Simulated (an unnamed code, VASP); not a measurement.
# Cross-check of Ta2CF2 between VASP and the unnamed code, part 2 of 2

One calculation is typed for both programs; each brings its own data sets. How far apart do they land? The structure shown is the start of the unnamed-code relaxation below; VASP solves that cell, so the two are compared at the walk's first step.

VASP 6.6.1 and the unnamed code.

So far. Step 3 (VASP: single point, PBE, start cell, pair 1): The run ends at a pressure of 4.56 GPa, with forces up to 6.1 eV/Å.

## (5) the unnamed code: relaxation, PBE

Level of this step: the unnamed code beside VASP: Kohn-Sham DFT, plane waves, PBE (unnamed code).

The two programs are compared at the cell with which this relaxation starts, whose forces are those of its first step.

The structure compared here is the start of the unnamed-code relaxation; VASP solves that cell, so the two are compared at the walk's first step.

Contents of input.yaml:

```yaml
crystal:
  lattice:
    - [3.2082977312, 0.0, 0.0]
    - [-1.6041488656, 2.7784673381, 0.0]
    - [0.0, 0.0, 33.2]
  atoms:
    - { symbol: C, position: [0.0, 0.0, 0.3012048193] }
    - { symbol: Ta, position: [0.3333333333, 0.6666666667, 0.3339048137] }
    - { symbol: Ta, position: [0.6666666667, 0.3333333333, 0.2685048248] }
    - { symbol: F, position: [0.6666666667, 0.3333333333, 0.3760577035] }
    - { symbol: F, position: [0.3333333333, 0.6666666667, 0.226351935] }
  periodic: [true, true, false]
kpoints:
  mp_grid: { grid: [12, 12, 1] }
hamiltonian:
  xc: pbe
  pseudopotentials: { kind: paw, paw: { folder: soft_1 } }
scf:
  occupations: { method: gaussian, width: 0.1 }
output:
  forces: true
  stress: true
  eigenvalues: true
  write_density: true
  write_potential: true
  elf: true
  volumetric_format: npy
relax:
  adjacent_minimum: "off"
  f_tol: 0.005
  max_steps: 80
  cell: { stress_2d_tol: 0.02 }
```

Run with:

```console
$ dft run input.yaml --threads 4 --pin off --max-ram 16384MiB --backend cpu --events-out ev --progress --plain --runs-dir out
```

Numbers of over 12 decimals in the logs are rounded to 6 here.

The log of the run:

```text
[...]
Crystal: 5 atoms, lattice volume = 295.950 Å³
Basis set: ecut = 420 eV, 5871 PW (Γ), exchange–correlation on 48×48×450 points (8 copies of the dense FFT grid, shifted against one another)
Bands: 27, of which v1, the nominal top of the filled ones, is band 22 counted from 1 (21 counted from 0)
Symmetry: 12 space group operations
[...]
k-points: 19 of 144
[...]
cell:  # Å, volume = 295.6096 Å³
    - [3.206453, 0.0, 0]
    - [-1.603227, 2.776870, 0]
    - [0, 0, 33.2]
  atoms:
    - { symbol: C, position: [0, 0, 0.30120481926] }
    - { symbol: Ta, position: [0.333333, 0.666667, 0.333982] }
    - { symbol: Ta, position: [0.666667, 0.333333, 0.268427] }
    - { symbol: F, position: [0.666667, 0.333333, 0.376158] }
    - { symbol: F, position: [0.333333, 0.666667, 0.226252] }
[key lines of the parts left out:]
SCF converged after 6 iterations
Free energy (F): -21736.437990 eV
Fermi energy:    -3.781514 eV
P = ½ c Tr σ = -0.0070 N/m
```

The job ended after 20 s (4 threads of Arm Neoverse V1, shared host; peak memory 0.68 GiB).

## (6) VASP: single point, PBE, start cell, pair 2

The same cell, functional, mesh and smearing now go to VASP, with its own data sets.

Contents of INCAR:

```
SYSTEM = Ta2CF2
PREC = Accurate
ENCUT = 520
EDIFF = 1E-06
NELM = 120
ISMEAR = 0
SIGMA = 0.1
LREAL = .FALSE.
ALGO = Normal
GGA = PE
NBANDS = 26
LASPH = .TRUE.
LORBIT = 11
LWAVE = .FALSE.
LCHARG = .FALSE.
ISIF = 2
LDIPOL = .TRUE.
IDIPOL = 3
DIPOL = 0.5 0.5 0.301
LVHAR = .TRUE.
GGA_COMPAT = .FALSE.
NELMDL = -8
KPAR = 2
```

Contents of POSCAR:

```
Ta2CF2
1.0
    3.2082980000      0.0000000000      0.0000000000
   -1.6041490000      2.7784670000      0.0000000000
    0.0000000000      0.0000000000     33.2000000000
C Ta F
1 2 2
Direct
    0.0000000000      0.0000000000      0.3012048193
    0.3333334533      0.6666669066      0.3339048193
    0.6666667267      0.3333334533      0.2685048193
    0.6666667267      0.3333334533      0.3760577108
    0.3333334533      0.6666669066      0.2263519277
```

Contents of KPOINTS:

```
Automatic mesh
0
Gamma
12 12 1
0 0 0
```

The projector-augmented-wave data sets are C, Ta_pv and F (PBE family, release 64).

Run with:

```console
$ mpirun -np 2 vasp_std
```

The log of the run:

```text
[... set-up lines as in an earlier step ...]
 entering main loop
       N       E                     dE             d eps       ncg     rms          rms(c)
DAV:   1     0.358444074596E+03    0.35844E+03   -0.20095E+04  1188   0.123E+03
DAV:   2    -0.975118092838E+01   -0.36820E+03   -0.36230E+03  1286   0.308E+02
DAV:   3    -0.502300896695E+02   -0.40479E+02   -0.40232E+02  1256   0.102E+02
DAV:   4    -0.510424531988E+02   -0.81236E+00   -0.80446E+00  1288   0.158E+01
[...]
DAV:  24    -0.442939390703E+02   -0.68774E-05   -0.30435E-07   846   0.233E-03    0.292E-04
DAV:  25    -0.442939403830E+02   -0.13127E-05   -0.44658E-08   734   0.979E-04    0.196E-04
DAV:  26    -0.442939409473E+02   -0.56433E-06   -0.25380E-08   720   0.544E-04
   1 F= -.44293941E+02 E0= -.44290380E+02  d E =-.712221E-02
```

OUTCAR, selected parts (step 6):

```text
  Total        0.1594250      0.1594249      0.2029462      0.0000000      0.0000000     -0.0000000
  in kB        0.8630757      0.8630753      1.0986856      0.0000000      0.0000000     -0.0000000
  external PRESSURE =       0.9416122 kB  Pullay stress =       0.0000000 kB

 POSITION                                       TOTAL-FORCE (eV/Angst)
 -----------------------------------------------------------------------------------
      0.00000      0.00000     10.00000         0.000000     -0.000000      0.000000
      0.00000      1.85231     11.08564         0.000000     -0.000000      0.080563
      1.60415      0.92616      8.91436         0.000000      0.000000     -0.080563
      1.60415      0.92616     12.48512        -0.000000     -0.000000      0.026140
      0.00000      1.85231      7.51488         0.000000      0.000000     -0.026140
 -----------------------------------------------------------------------------------
    total drift:                               -0.000000     -0.002054     -0.000244

  FREE ENERGIE OF THE ION-ELECTRON SYSTEM (eV)
  ---------------------------------------------------
  free  energy   TOTEN  =       -44.2939409473 eV

  energy  without entropy=      -44.2868187337  energy(sigma->0) =      -44.29037984

[... 3 further parts left out ...]
[key lines of the parts left out:]
E-fermi :  -1.7008
```

The run ends at a pressure of 0.09 GPa, with forces up to 0.081 eV/Å.

## (7) Comparison

What differs besides the data sets and the points named for the pairs above, as far as they apply: the data sets hold 44 valence electrons in the unnamed code (on its PAW soft_1 files) and 40 in VASP; the cutoff is 420 eV in the unnamed code and 520 eV in VASP. Total energies have different zeros and are not compared.

Forces (eV/Å; atoms numbered as in POSCAR):

```tsv
atom	unnamed code x, y, z	VASP x, y, z
C1	0.000, 0.000, 0.000	0.000, 0.000, 0.000
Ta2	0.000, 0.000, 0.060	0.000, 0.000, 0.081
Ta3	0.000, 0.000, -0.060	0.000, 0.000, -0.081
F4	0.000, 0.000, -0.002	0.000, 0.000, 0.026
F5	0.000, 0.000, 0.002	0.000, 0.000, -0.026
```

The forces differ by 13 meV/Å r.m.s., which is 40.9 % of the r.m.s. force of 0.031 eV/Å (both taken over all components). With vacuum in the cell, a pressure given here is an average over mostly empty space and none of the material.

## (8) the unnamed code: relaxation, PBE

The two programs are compared at the cell with which this relaxation starts, whose forces are those of its first step.

The structure compared here is the start of the unnamed-code relaxation; VASP solves that cell, so the two are compared at the walk's first step.

input.yaml, the sections that differ from step 5:

```yaml
crystal:
  lattice:
    - [3.206453187, 0.0, 0.0]
    - [-1.6032265935, 2.776869916, 0.0]
    - [0.0, 0.0, 33.2]
  atoms:
    - { symbol: C, position: [0.0, 0.0, 0.3012048193] }
    - { symbol: Ta, position: [0.3333333333, 0.6666666667, 0.3339822553] }
    - { symbol: Ta, position: [0.6666666667, 0.3333333333, 0.2684273832] }
    - { symbol: F, position: [0.6666666667, 0.3333333333, 0.376157653] }
    - { symbol: F, position: [0.3333333333, 0.6666666667, 0.2262519855] }
  periodic: [true, true, false]
scf:
  occupations: { method: methfessel_paxton, width: 0.2 }
relax:
  adjacent_minimum: "off"
  f_tol: 0.001
  max_steps: 60
  cell: { stress_2d_tol: 0.002 }
# kpoints, hamiltonian, output: as in step 5
```

Run with:

```console
$ dft run input.yaml --threads 4 --pin off --max-ram 16384MiB --backend cpu --events-out ev --progress --plain --runs-dir out
```

The log of the run:

```text
[...]
Crystal: 5 atoms, lattice volume = 295.610 Å³
Basis set: ecut = 420 eV, 5871 PW (Γ), exchange–correlation on 48×48×450 points (8 copies of the dense FFT grid, shifted against one another)
Bands: 27, of which v1, the nominal top of the filled ones, is band 22 counted from 1 (21 counted from 0)
Symmetry: 12 space group operations
[...]
k-points: 19 of 144
[...]
cell:  # Å, volume = 295.4861 Å³
    - [3.205784, 0.0, 0]
    - [-1.602892, 2.776290, 0]
    - [0, 0, 33.2]
  atoms:
    - { symbol: C, position: [0, 0, 0.30120481926] }
    - { symbol: Ta, position: [0.333333, 0.666667, 0.333994] }
    - { symbol: Ta, position: [0.666667, 0.333333, 0.268416] }
    - { symbol: F, position: [0.666667, 0.333333, 0.376182] }
    - { symbol: F, position: [0.333333, 0.666667, 0.226227] }
[key lines of the parts left out:]
SCF converged after 7 iterations
Free energy (F): -21736.436297 eV
Fermi energy:    -3.802691 eV
P = ½ c Tr σ = 0.0004 N/m
```

Run time: 19 s. Hardware: 4 threads of Arm Neoverse V1, shared host; peak memory 0.68 GiB.

## (9) VASP: single point, PBE, start cell, pair 3

The same cell, functional, mesh and smearing now go to VASP, with its own data sets.

Changes to INCAR since step 6:

```diff
@@ -5,4 +5,4 @@
 NELM = 120
-ISMEAR = 0
-SIGMA = 0.1
+ISMEAR = 1
+SIGMA = 0.2
 LREAL = .FALSE.
```

Contents of POSCAR:

```
Ta2CF2
1.0
    3.2064530000      0.0000000000      0.0000000000
   -1.6032270000      2.7768700000      0.0000000000
    0.0000000000      0.0000000000     33.2000000000
C Ta F
1 2 2
Direct
    0.0000000000      0.0000000000      0.3012048193
    0.3333334973      0.6666667867      0.3339822590
    0.6666668146      0.3333332133      0.2684273795
    0.6666668146      0.3333332133      0.3761576506
    0.3333334973      0.6666667867      0.2262519880
```

KPOINTS is that of step 6.

Run with:

```console
$ mpirun -np 2 vasp_std
```

The log of the run:

```text
[... set-up lines as in an earlier step ...]
 entering main loop
       N       E                     dE             d eps       ncg     rms          rms(c)
DAV:   1     0.354971349109E+03    0.35497E+03   -0.20006E+04  1180   0.122E+03
DAV:   2    -0.105178090689E+02   -0.36549E+03   -0.35756E+03  1278   0.310E+02
DAV:   3    -0.501269449517E+02   -0.39609E+02   -0.39217E+02  1248   0.101E+02
DAV:   4    -0.510389258674E+02   -0.91198E+00   -0.89239E+00  1320   0.161E+01
[...]
DAV:  24    -0.442923502296E+02   -0.73052E-05   -0.39531E-07   862   0.275E-03    0.389E-04
DAV:  25    -0.442923514442E+02   -0.12146E-05   -0.46040E-08   740   0.109E-03    0.203E-04
DAV:  26    -0.442923520811E+02   -0.63691E-06   -0.26866E-08   722   0.577E-04
   1 F= -.44292352E+02 E0= -.44292072E+02  d E =-.841303E-03
```

Hardware: 2 MPI ranks of Intel Xeon Platinum 8488C (Sapphire Rapids), shared host.

Parts of OUTCAR (step 9):

```text
  Total        0.1400510      0.1400510      0.0948175     -0.0000000      0.0000000      0.0000000
  in kB        0.7590639      0.7590640      0.5139025     -0.0000001      0.0000000      0.0000000
  external PRESSURE =       0.6773434 kB  Pullay stress =       0.0000000 kB

 POSITION                                       TOTAL-FORCE (eV/Angst)
 -----------------------------------------------------------------------------------
      0.00000      0.00000     10.00000         0.000000      0.000000     -0.000000
     -0.00000      1.85125     11.08821         0.000000      0.000000      0.022583
      1.60323      0.92562      8.91179         0.000000     -0.000000     -0.022583
      1.60323      0.92562     12.48843         0.000000      0.000000      0.029845
     -0.00000      1.85125      7.51157        -0.000000      0.000000     -0.029845
 -----------------------------------------------------------------------------------
    total drift:                               -0.002055      0.000000     -0.000180

  FREE ENERGIE OF THE ION-ELECTRON SYSTEM (eV)
  ---------------------------------------------------
  free  energy   TOTEN  =       -44.2923520811 eV

  energy  without entropy=      -44.2915107777  energy(sigma->0) =      -44.29207165

[... 1 part as in an earlier step ...]

[... 2 further parts left out ...]
[key lines of the parts left out:]
E-fermi :  -1.7136
```

The run ends at a pressure of 0.07 GPa, with forces up to 0.030 eV/Å.

## (10) Differences

What differs besides the data sets and the points named for the pairs above, as far as they apply: the data sets hold 44 valence electrons in the unnamed code (on its PAW soft_1 files) and 40 in VASP. Total energies have different zeros and are not compared.

At this near-relaxed geometry the largest component of a force difference is 28 meV/Å. With vacuum in the cell, a pressure given here is an average over mostly empty space and none of the material.

## (11) Results

| Quantity | Value |
| --- | --- |
| r.m.s. force difference (single point, PBE, start cell, pair 1) | 1.2 % of the r.m.s. force |
| r.m.s. force difference (single point, PBE, start cell, pair 2) | 13 meV/Å |
| r.m.s. force difference (single point, PBE, start cell, pair 3) | 13 meV/Å |

The r.m.s. force difference is 13 meV/Å (single point, PBE, start cell, pair 3), beyond the 12 meV/Å picked in this series as the mark of a large difference. The data sets hold unlike numbers of valence electrons (44 in the unnamed code and 40 in VASP), so part of the differences comes from the potentials. What causes the difference of the single point, PBE, start cell, pair 2 pair stays open here. What causes the difference of the single point, PBE, start cell, pair 3 pair stays open here. 4 further runs of this series are not shown here. Such differences can come from data sets, numerical settings and the points named under the comparisons, not from the functional's error against experiment.

[Lines on the potential files, build, host, timing and source positions are cut from VASP's logs without a mark.]

[Logs are printed without paths, hosts, clocks, repeated set-up lines and the standing remarks that a program may print on its own settings, such as how far it seeks lower states.]

[Hosts, paths, dates, database ids (printed as entryN), source tags and the programs' standing remarks are cut or masked in the printed files.]
